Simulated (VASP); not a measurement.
Te:

```xyz
8
Lattice="6.1331 0.0000 0.0000 0.0000 6.1331 0.0000 0.0000 0.0000 6.1331" Properties=species:S:1:pos:R:3 pbc="T T T"
Te    0.0000    0.0000    0.0000
Te    3.0665    3.0665    3.0665
Te    1.5333    0.0000    3.0665
Te    4.5998    0.0000    3.0665
Te    3.0665    1.5333    0.0000
Te    3.0665    4.5998    0.0000
Te    0.0000    3.0665    1.5333
Te    0.0000    3.0665    4.5998
```

```yaml
Program: VASP 6.6.1
Task: relaxation of cell and atoms
Functional: RPBE
Potentials_or_basis: VASP PAW PBE potentials, release 64 (Te)
Cutoff: 600 eV
k_mesh: 4 × 4 × 4
Occupations: fermi-dirac, width 0.1 eV
Spin: no spin polarisation
```

At the start: pressure 1.9 GPa; volume 28.84 Å³/atom.

Task: Where does the relaxation end?

Result: Over 3 steps the energy falls by 6.6 meV/atom and the volume is 29.98 Å³/atom (+4.0 %); space group Pm-3n (No. 223, to 0.05 Å).

Step by step:
```tsv
step	energy change (eV)	largest force (eV/Å)	pressure (GPa)	volume (Å³)
1	0.0000	0.0000	1.92	230.69
2	-0.0489	0.0000	-0.46	242.43
3	-0.0527	0.0000	0.01	239.83
```

Final structure:
```
Te
1.0
     6.21303    0.00000    0.00000
     0.00000    6.21303    0.00000
     0.00000    0.00000    6.21303
Te
8
Direct
  0.00000 0.00000 0.00000
  0.50000 0.50000 0.50000
  0.25000 0.00000 0.50000
  0.75000 0.00000 0.50000
  0.50000 0.25000 0.00000
  0.50000 0.75000 0.00000
  0.00000 0.50000 0.25000
  0.00000 0.50000 0.75000
```

Caveat: the PAW data sets were made with another functional, which shifts forces and pressure a little.

Cost: the RPBE cell relaxation behind this (8 atoms in its input) took 3.2 min on one MPI rank of Intel Xeon Platinum 8375C (Ice Lake). Launch command: `mpirun -np 1 vasp_std > vasp.out`. The host was shared, so the time is rough.

A closer look at the VASP input:

The output of the VASP run above holds a warning:

```
Your highest band is occupied at some k-points! Unless you are
performing a calculation for an insulator or semiconductor, without
unoccupied bands, you have included TOO FEW BANDS!! Please increase
the parameter NBANDS in file INCAR to ensure that the highest band
is unoccupied at all k-points. It is always recommended to include
a few unoccupied bands to accelerate the convergence of
molecular-dynamics runs (even for insulators or semiconductors),
since the presence of unoccupied bands improves wavefunction
prediction and helps to suppress 'band-crossings'.
```

With 29 bands the highest one wasn't always empty. A run without an empty band can't tell whether further states should be occupied, and if they should, its results are off.

So the calculation was run again with this line in the INCAR, and nothing else changed:

```
NBANDS = 41
```

The warning no longer appears.

|  | first run | second run |
| --- | --- | --- |
| energy per atom, σ → 0 (eV) | -2.2706 | -2.2742 |
| relaxed volume per atom (Å³) | 29.98 | 29.94 |
| relaxed length of the first cell vector (Å) | 6.213 | 6.210 |

With the change the energy per atom falls by 0.0036 eV. As far as this setting goes, the second run's values are the better ones. The other settings and the input cell are as before, and weren't tested.

Both runs used VASP 6.6.1, the later one in a build with local bug fixes that don't change this comparison. The second took 182 s on one core of an Intel Xeon 6975P-C, on a shared host.
